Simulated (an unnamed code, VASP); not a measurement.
# Cross-check of Zn3SbN3 between VASP and the unnamed code

Aim: how closely do two programs agree when they are given the same cell, functional and k mesh? The cell is taken from a series of runs on this material, whose earlier steps may have relaxed, scaled, displaced or heated it; both programs get it as it stands.

Method: plane waves, with VASP 6.6.1 beside it; G0W0 gap at PBE, in the unnamed code.

## Step 1: Starting point

The structure is monoclinic, space group Cm (No. 8). The conventional cell has a = 6.788 Å, b = 6.566 Å, c = 5.577 Å, α = 90.00°, β = 125.21°, γ = 90.00°. Nearest to Zn lie 3 N at 1.95 to 1.96 Å. Zn has 3 N at 1.97 to 2.00 Å nearest. Sb has 3 N at 2.05 to 2.07 Å nearest. N has 3 Zn at 1.96 to 2.00 Å and 1 Sb at 2.07 Å nearest. Nearest to N lie 3 Zn at 1.95 to 1.98 Å and 1 Sb at 2.05 Å. Farther neighbours and most contacts between anions are not listed.

As a file:

```
Zn Sb N
1.0
     3.39389   -3.28325    0.00000
     3.39389    3.28325    0.00000
    -3.21560    0.00000    4.55613
Zn Sb N
3 1 3
Cartesian
  3.9708 0.0000 0.5304
  1.9629 -1.4655 2.3765
  1.9629 1.4655 2.3765
  0.4152 0.0000 0.0033
  3.6282 1.7423 1.3677
  3.6282 -1.7423 1.3677
  2.1301 0.0000 3.6969
```

## Step 2: VASP: G0W0 gap, PBE

Quasiparticle shifts depend on high empty states and on the cores, so they are the hardest test of two PAW sets.

Lines of VASP's logs that name or quote its potential files are left out.

The run reads the wave functions of an earlier VASP run, which isn't shown here.

File INCAR:

```
SYSTEM = Zn3SbN3
PREC = Accurate
ENCUT = 450
ISMEAR = 0
SIGMA = 0.01
LREAL = .FALSE.
GGA = PE
NBANDS = 432
ALGO = EVGW0
NELMGW = 1
ENCUTGW = 140
NOMEGA = 64
PRECFOCK = Fast
NBANDSGW = 64
LWAVE = .FALSE.
LCHARG = .FALSE.
```

File POSCAR:

```
Zn3SbN3
1.0
    3.3938895471     -3.2832481150      0.0000000000
    3.3938895471      3.2832481150      0.0000000000
   -3.2155964401      0.0000000000      4.5561292986
Zn Sb N
3 1 3
Direct
    0.6401409604      0.6401409604      0.1164102750
    0.7594504422      0.3130973596      0.5216009281
    0.3130973596      0.7594504422      0.5216009281
    0.0615066423      0.0615066423      0.0007249820
    0.4113919126      0.9420612287      0.3001819622
    0.9420612287      0.4113919126      0.3001819622
    0.6982114642      0.6982114642      0.8114069724
```

File KPOINTS:

```
Automatic mesh
0
Gamma
4 4 4
0 0 0
```

Potentials, in the order of the species: Zn_sv_GW, Sb_d_GW and N_GW (PBE family, release 64).

Run with:

```
$ mpirun -np 16 vasp_std
```

Numbers of over 12 decimals in the logs are rounded to 6 here.

Output:

```text
[banner, memory and clock lines left out]
running   16 mpi-ranks, on    1 nodes
 distrk:  each k-point on   16 cores,    1 groups
 distr:  one band on    1 cores,   16 groups

 POSCAR found type information on POSCAR ZnSbN
 POSCAR found :  3 types and       7 ions
|                                                                             |
|           W    W    AA    RRRRR   N    N  II  N    N   GGGG   !!!           |
|           W    W   A  A   R    R  NN   N  II  NN   N  G    G  !!!           |
|           W    W  A    A  R    R  N N  N  II  N N  N  G       !!!           |
|           W WW W  AAAAAA  RRRRR   N  N N  II  N  N N  G  GGG   !            |
|           WW  WW  A    A  R   R   N   NN  II  N   NN  G    G                |
|           W    W  A    A  R    R  N    N  II  N    N   GGGG   !!!           |
|                                                                             |
|     For optimal performance we recommend to set                             |
|       NCORE = 2 up to number-of-cores-per-socket                            |
|     NCORE specifies how many cores store one orbital (NPAR=cpu/NCORE).      |
|     This setting can greatly improve the performance of VASP for DFT.       |
|     The default, NCORE=1 might be grossly inefficient on modern             |
|     multi-core architectures or massively parallel machines. Do your [...]  |
|     Unfortunately you need to use the default for GW and RPA                |
|     calculations (for HF NCORE is supported but not extensively tested      |
|     yet).                                                                   |
|                                                                             |

|                                                                             |
|           W    W    AA    RRRRR   N    N  II  N    N   GGGG   !!!           |
|           W    W   A  A   R    R  NN   N  II  NN   N  G    G  !!!           |
|           W    W  A    A  R    R  N N  N  II  N N  N  G       !!!           |
|           W WW W  AAAAAA  RRRRR   N  N N  II  N  N N  G  GGG   !            |
|           WW  WW  A    A  R   R   N   NN  II  N   NN  G    G                |
|           W    W  A    A  R    R  N    N  II  N    N   GGGG   !!!           |
|                                                                             |
|     The default for ENCUTGWSOFT is different in this version of VASP.       |
|     please manually set ENCUTGWSOFT =140 in the INCAR file.                 |
|                                                                             |

 LDA part: xc-table for (Slater+PW92), standard interpolation
 found WAVECAR, reading the header
 POSCAR, INCAR and KPOINTS ok, starting setup
 FFT: planning ... GRIDC
 FFT: planning ... GRID_SOFT
 FFT: planning ... GRID
 reading WAVECAR
 the WAVECAR file was read successfully
 initial charge from wavefunction

 The Fermi energy was updated, please check that it is located mid-gap
 values below the HOMO (VB) or above the LUMO (CB) will cause erroneous energies
 E-fermi :   4.9038

 calculate exact exchange contribution
 the WAVEDER file was read successfully
|                                                                             |
|           W    W    AA    RRRRR   N    N  II  N    N   GGGG   !!!           |
|           W    W   A  A   R    R  NN   N  II  NN   N  G    G  !!!           |
|           W    W  A    A  R    R  N N  N  II  N N  N  G       !!!           |
|           W WW W  AAAAAA  RRRRR   N  N N  II  N  N N  G  GGG   !            |
|           WW  WW  A    A  R   R   N   NN  II  N   NN  G    G                |
|           W    W  A    A  R    R  N    N  II  N    N   GGGG   !!!           |
|                                                                             |
|     Automatic setting of frequency mesh for GW failed. Frequency mesh       |
|     properly not suitable for determining QP energies. Consider             |
|     increasing number of kpoints.                                           |
|                                                                             |

energies w=
    0.000    0.000    1.340    0.000    2.678    0.000    4.010    0.000
    5.333    0.000    6.646    0.000    7.946    0.000    9.232    0.000
   10.503    0.000   11.757    0.000   12.995    0.000   14.216    0.000
   15.421    0.000   16.610    0.000   17.784    0.000   18.944    0.000
   20.092    0.000   21.228    0.000   22.356    0.000   23.477    0.000
   24.592    0.000   25.704    0.000   26.815    0.000   27.927    0.000
   29.043    0.000   30.166    0.000   31.297    0.000   32.441    0.000
   33.601    0.000   34.778    0.000   35.979    0.000   37.205    0.000
   38.462    0.000   39.754    0.000   41.086    0.000   42.465    0.000
   43.895    0.000   45.385    0.000   46.943    0.000   48.577    0.000
   50.299    0.000   52.120    0.000   54.054    0.000   56.118    0.000
   58.329    0.000   60.711    0.000   63.291    0.000   66.099    0.000
   69.175    0.000   72.566    0.000   76.329    0.000   80.536    0.000
   85.280    0.000   90.675    0.000   96.875    0.000  104.079    0.000
  112.559    0.000  122.690    0.000  135.009    0.000  150.305    0.000
  169.796    0.000  195.460    0.000  230.738    0.000  282.192    0.000
 responsefunction array rank=     416
 LDA part: xc-table for (Slater+PW92), standard interpolation

 allocating   4 responsefunctions rank=   416
 shmem allocating  64 responsefunctions rank=   416
 response function shared by NCSHMEM nodes    1
 Doing            4  frequencies on each core in blocks of           64
NQ=   1    0.0000    0.0000    0.0000,
|.........|.........|.........|.........|.........|.........|.........|.........
 performed       3556000 updates of chi_q(r,r)
[... 23 lines left out ...]
 performed      32080000 updates of chi_q(r,r)
 total number of BLAS operations      37811.38 Gflops
NQ=   8    0.0000    0.0000    0.2500,
|.........|.........|.........|.........|.........|.........|.........|.........
 performed      36520000 updates of chi_q(r,r)
 total number of BLAS operations      43215.14 Gflops
NQ=   9    0.2500    0.0000    0.2500,
|.........|.........|.........|.........|.........|.........|.........|.........
 performed      42288000 updates of chi_q(r,r)
 total number of BLAS operations      49984.04 Gflops
NQ=  10    0.5000    0.0000    0.2500,
|.........|.........|.........|.........|.........|.........|.........|.........
 performed      48056000 updates of chi_q(r,r)
 total number of BLAS operations      56612.28 Gflops
NQ=  11   -0.2500    0.0000    0.2500,
|.........|.........|.........|.........|.........|.........|.........|.........
 performed      53824000 updates of chi_q(r,r)
 total number of BLAS operations      63630.86 Gflops
NQ=  12    0.2500    0.2500    0.2500,
|.........|.........|.........|.........|.........|.........|.........|.........
 performed      58264000 updates of chi_q(r,r)
 total number of BLAS operations      68761.06 Gflops
NQ=  13    0.5000    0.2500    0.2500,
|.........|.........|.........|.........|.........|.........|.........|.........
 performed      64032000 updates of chi_q(r,r)
 total number of BLAS operations      75459.44 Gflops
NQ=  14   -0.2500    0.2500    0.2500,
|.........|.........|.........|.........|.........|.........|.........|.........
 performed      69800000 updates of chi_q(r,r)
 total number of BLAS operations      82263.73 Gflops
NQ=  15    0.5000    0.5000    0.2500,
|.........|.........|.........|.........|.........|.........|.........|.........
 performed      74240000 updates of chi_q(r,r)
 total number of BLAS operations      87366.96 Gflops
NQ=  16   -0.2500    0.5000    0.2500,
|.........|.........|.........|.........|.........|.........|.........|.........
 performed      80008000 updates of chi_q(r,r)
 total number of BLAS operations      93995.20 Gflops
NQ=  17   -0.2500   -0.2500    0.2500,
|.........|.........|.........|.........|.........|.........|.........|.........
 performed      84448000 updates of chi_q(r,r)
 total number of BLAS operations      99233.97 Gflops
NQ=  18    0.0000    0.0000    0.5000,
|.........|.........|.........|.........|.........|.........|.........|.........
 performed      88004000 updates of chi_q(r,r)
 total number of BLAS operations     103128.75 Gflops
NQ=  19    0.2500    0.0000    0.5000,
|.........|.........|.........|.........|.........|.........|.........|.........
 performed      93772000 updates of chi_q(r,r)
 total number of BLAS operations     109968.52 Gflops
NQ=  20    0.5000    0.0000    0.5000,
|.........|.........|.........|.........|.........|.........|.........|.........
 performed      98102000 updates of chi_q(r,r)
 total number of BLAS operations     114866.20 Gflops
NQ=  21    0.2500    0.2500    0.5000,
|.........|.........|.........|.........|.........|.........|.........|.........
 performed     102542000 updates of chi_q(r,r)
 total number of BLAS operations     120187.14 Gflops
NQ=  22    0.5000    0.2500    0.5000,
|.........|.........|.........|.........|.........|.........|.........|.........
 performed     108310000 updates of chi_q(r,r)
 total number of BLAS operations     126780.46 Gflops
NQ=  23   -0.2500    0.2500    0.5000,
|.........|.........|.........|.........|.........|.........|.........|.........
 performed     112972000 updates of chi_q(r,r)
 total number of BLAS operations     132166.16 Gflops
NQ=  24    0.5000    0.5000    0.5000,
|.........|.........|.........|.........|.........|.........|.........|.........
 performed     116528000 updates of chi_q(r,r)
 total number of BLAS operations     136231.18 Gflops
 resolving degeneracies of screened two electron integrals

 calculate QP shifts <psi_nk| G(iteration)W_0 |psi_nk>: iteration 1
 entering main loop
```

Hardware: 16 MPI ranks of AMD EPYC 7R43 (Zen 3), shared host.

Parts of OUTCAR (step 2):

```text
ion  position               nearest neighbor table
   1  0.640  0.640  0.116-   7 1.95   6 1.96   5 1.96
   2  0.759  0.313  0.522-   6 1.97   7 1.98   5 2.00
   3  0.313  0.759  0.522-   5 1.97   7 1.98   6 2.00
   4  0.062  0.062  0.001-   7 2.05   6 2.07   5 2.07
   5  0.411  0.942  0.300-   1 1.96   3 1.97   2 2.00   4 2.07
   6  0.942  0.411  0.300-   1 1.96   2 1.97   3 2.00   4 2.07
   7  0.698  0.698  0.811-   1 1.95   2 1.98   3 1.98   4 2.05

  LATTYP: Found a base centered monoclinic cell.
 ALAT       =     6.7877790942
 B/A-ratio  =     0.9673998135
 C/A-ratio  =     0.8215635177
 COS(beta)  =    -0.5766239722

 Subroutine GETGRP returns: Found  2 space group operations
 (whereof  2 operations were pure point group operations)

The static configuration has the point symmetry C_1h.

 Found     24 irreducible k-points:

   k-points           NKPTS =     24   k-points in BZ     NKDIM =     64   number of bands    NBANDS=    432

   dimension x,y,z NGX =    36 NGY =   36 NGZ =   40
   dimension x,y,z NGXF=    72 NGYF=   72 NGZF=   80

   ENCUT  =  450.0 eV  33.07 Ry    5.75 a.u.   8.17  8.17  9.65*2*pi/ulx,y,z

   NELECT =      90.0000    total number of electrons

  energy-cutoff  :      450.00
  volume of cell :      101.54
      direct lattice vectors                 reciprocal lattice vectors
     3.393889547 -3.283248115  0.000000000     0.147323592 -0.152288217  0.103977124
     3.393889547  3.283248115  0.000000000     0.147323592  0.152288217  0.103977124
    -3.215596440  0.000000000  4.556129299     0.000000000  0.000000000  0.219484552

 k-points in reciprocal lattice and weights: Automatic mesh
   0.00000000  0.00000000  0.00000000       0.016
   0.25000000  0.00000000 -0.00000000       0.062
   0.50000000  0.00000000 -0.00000000       0.031
   0.25000000  0.25000000 -0.00000000       0.031
   0.50000000  0.25000000 -0.00000000       0.062
  -0.25000000  0.25000000  0.00000000       0.031
   0.50000000  0.50000000 -0.00000000       0.016
   0.00000000  0.00000000  0.25000000       0.031
   0.25000000  0.00000000  0.25000000       0.062
[...]
-0.25000000  0.25000000  0.50000000       0.031
   0.50000000  0.50000000  0.50000000       0.016

 E-fermi :   4.9038

 QP shifts <psi_nk| G(iteration)W_0 |psi_nk>: iteration 1
 for sc-GW calculations column KS-energies equals QP-energies in previous step
 and V_xc(KS)=  KS-energies - (<T + V_ion + V_H > + <T+V_H+V_ion>^1  + <V_x>^1)
 k-point   1 :       0.0000    0.0000    0.0000
  band No.  KS-energies  QP-energies   sigma(KS)   V_xc(KS)     V^pw_x(r,r')   Z            occupation Imag(sigma)
    ...
     42       1.5976       0.7203     -17.1984     -16.0520     -20.6218       0.7653       2.0000       0.6517
     43       2.9332       2.1196     -17.8165     -16.7639     -20.7188       0.7729       2.0000       0.4877
     44       3.2795       2.5034     -19.4510     -18.4371     -22.7337       0.7655       2.0000       0.5027
     45       3.6012       2.8387     -19.5432     -18.5519     -22.6898       0.7692       2.0000       0.4655
     46       6.5168       6.9268     -12.2146     -12.7227      -8.9016       0.8067       0.0000      -0.3543
     47       7.4347       7.9534     -14.1693     -14.8212     -11.0455       0.7957       0.0000      -0.3658
     48       8.1523       8.8263     -12.7659     -13.6150      -8.9584       0.7937       0.0000      -0.4696
     49       8.5915       9.1384     -11.7853     -12.4659      -7.9401       0.8037       0.0000      -0.4679
    ...

 k-point   2 :       0.2500    0.0000   -0.0000
  band No.  KS-energies  QP-energies   sigma(KS)   V_xc(KS)     V^pw_x(r,r')   Z            occupation Imag(sigma)
    ...
     42       1.9752       1.1223     -18.1213     -17.0091     -21.4358       0.7669       2.0000       0.5856
     43       2.7393       1.8805     -19.3468     -18.2276     -22.7387       0.7673       2.0000       0.5355
     44       3.1878       2.3908     -19.6283     -18.5866     -22.9982       0.7651       2.0000       0.5159
     45       3.9196       3.2380     -18.5342     -17.6517     -21.1967       0.7724       2.0000       0.4178
     46       6.5420       6.9765     -12.5732     -13.1158      -9.4053       0.8007       0.0000      -0.3451
     47       7.3532       7.8679     -12.3599     -13.0029      -8.8759       0.8005       0.0000      -0.3940
     48       7.8070       8.3409     -12.3753     -13.0416      -8.7478       0.8013       0.0000      -0.4271
     49       8.6180       9.2466     -12.4817     -13.2660      -8.5688       0.8015       0.0000      -0.4662
    ...

 k-point   3 :       0.5000    0.0000   -0.0000
  band No.  KS-energies  QP-energies   sigma(KS)   V_xc(KS)     V^pw_x(r,r')   Z            occupation Imag(sigma)
    ...
     42       2.0517       1.0920     -20.1141     -18.8610     -23.9195       0.7658       2.0000       0.5914
     43       2.8556       2.0783     -18.7111     -17.6931     -21.9640       0.7635       2.0000       0.5390
     44       2.8992       2.0778     -18.3685     -17.3039     -21.3448       0.7716       2.0000       0.4915
     45       4.1210       3.4481     -19.4333     -18.5588     -22.2790       0.7694       2.0000       0.4282
     46       6.2205       6.6467     -12.2254     -12.7579      -9.0899       0.8003       0.0000      -0.3344
     47       7.3787       7.8622     -11.4820     -12.0823      -7.8483       0.8055       0.0000      -0.4034
     48       7.8483       8.4447     -12.6475     -13.3971      -8.9907       0.7956       0.0000      -0.4437
     49       9.8665      10.6698     -12.8059     -13.8146      -8.4455       0.7963       0.0000      -0.5338
    ...

 k-point   4 :       0.2500    0.2500   -0.0000
  band No.  KS-energies  QP-energies   sigma(KS)   V_xc(KS)     V^pw_x(r,r')   Z            occupation Imag(sigma)
    ...
     42       2.2521       1.3634     -17.6745     -16.5289     -20.6033       0.7757       2.0000       0.5254
     43       2.7110       1.9653     -19.0213     -18.0433     -22.3351       0.7623       2.0000       0.5409
     44       3.5027       2.7719     -17.3614     -16.4211     -19.8613       0.7771       2.0000       0.4263
     45       3.5056       2.7885     -19.7318     -18.7908     -23.0321       0.7621       2.0000       0.5026
     46       6.6078       7.0776     -12.4249     -13.0114      -9.1614       0.8010       0.0000      -0.3556
     47       7.2238       7.7197     -12.6625     -13.2816      -9.2599       0.8009       0.0000      -0.3794
     48       7.4825       8.0737     -12.7349     -13.4785      -9.1761       0.7950       0.0000      -0.4177
     49       9.3187       9.9814     -12.1452     -12.9695      -7.9658       0.8039       0.0000      -0.5073
    ...

[... 4 further parts left out ...]
```

## Going back to the frequency grid

The log of VASP's run of step 2 holds a warning that should have been acted on:

```text
 -----------------------------------------------------------------------------
|                                                                             |
|           W    W    AA    RRRRR   N    N  II  N    N   GGGG   !!!           |
|           W    W   A  A   R    R  NN   N  II  NN   N  G    G  !!!           |
|           W    W  A    A  R    R  N N  N  II  N N  N  G       !!!           |
|           W WW W  AAAAAA  RRRRR   N  N N  II  N  N N  G  GGG   !            |
|           WW  WW  A    A  R   R   N   NN  II  N   NN  G    G                |
|           W    W  A    A  R    R  N    N  II  N    N   GGGG   !!!           |
|                                                                             |
|     Automatic setting of frequency mesh for GW failed. Frequency mesh       |
|     properly not suitable for determining QP energies. Consider             |
|     increasing number of kpoints.                                           |
|                                                                             |
 -----------------------------------------------------------------------------
```

NOMEGA = 64 has to cover frequencies up to 282 eV, and near 10 eV its points are 1.27 eV apart. Its first step, 1.34 eV, is too large beside a starting gap of 1.44 eV. The warning suggests more k points, but the grid itself can be refined on the same mesh. Unless CSHIFT is set, fewer frequencies also mean a wider broadening of the response, and a wide broadening shifts the quasiparticle levels.

The cure is more frequencies, with the end of the grid's dense part (OMEGAMAX) set by hand. CSHIFT is fixed as well, or the broadening would change with every grid. After a fresh ground state and empty bands, the GW step runs with these changes:

```diff
-NOMEGA = 64
+NOMEGA = 384
+MAXMEM = 1400
+OMEGAMAX = 30
+CSHIFT = 0.2
```

MAXMEM only caps each rank's memory. Started by `mpirun -np 27 vasp_std`, it gives these band edges in OUTCAR:

```text
 k-point   6 :      -0.2500    0.2500    0.0000
  band No.  KS-energies  QP-energies   sigma(KS)   V_xc(KS)     V^pw_x(r,r')   Z            occupation Imag(sigma)
    ...
     45       4.1823       3.7125     -19.1973     -18.5603     -22.2118       0.7375       2.0000       0.0384
    ...
 k-point   8 :       0.0000    0.0000    0.2500
  band No.  KS-energies  QP-energies   sigma(KS)   V_xc(KS)     V^pw_x(r,r')   Z            occupation Imag(sigma)
    ...
     46       5.6253       5.8035     -12.8500     -13.0791      -9.7099       0.7778       0.0000      -0.0359
```

The series that tests it:

| run | NOMEGA | OMEGAMAX (eV) | CSHIFT (eV) | spacing near 10 eV (eV) | grid warning | gap (eV) |
| --- | --- | --- | --- | --- | --- | --- |
| first run | 64 | default | default | 1.27 | yes | 2.448 |
| the same again | 64 | default | default | 1.27 | yes | 2.448 |
| test | 192 | 30 | 0.4 | 0.30 | no | 2.109 |
| test | 192 | 30 | 0.2 | 0.30 | no | 2.091 |
| rerun | 384 | 30 | 0.2 | 0.15 | no | 2.091 |

Doubling the grid from 192 to 384 points moves the gap by under 1 meV, and the warning is gone. Halving the broadening from 0.4 to 0.2 eV moves it by 18 meV. So the frequency integration is now good to about 0.02 eV. The first run was on 16 MPI ranks of AMD EPYC 7R43 (Zen 3), shared host. The new runs used another build of VASP 6.6.1, on 27 MPI ranks of AMD EPYC (Zen 3) in a virtual machine, shared host.

The quasiparticle gap on this mesh is 2.09 eV, not 2.45 eV: the first grid put it 0.36 eV (17 %) too high. The smallest direct gap goes from 2.66 to 2.30 eV. Anything else that rests on VASP's first quasiparticle levels still carries the first grid's error. The reruns keep the bands, response cutoff and k mesh of the first, so they say nothing about convergence in those.

[end of part 1 of 2]

[Lines on the potential files, build, host, timing and source positions are cut from VASP's logs without a mark.]

[Logs are printed without paths, hosts, clocks, repeated set-up lines and the standing remarks that a program may print on its own settings, such as how far it seeks lower states.]

[Hosts, paths, dates, database ids (printed as entryN), source tags and the programs' standing remarks are cut or masked in the printed files.]
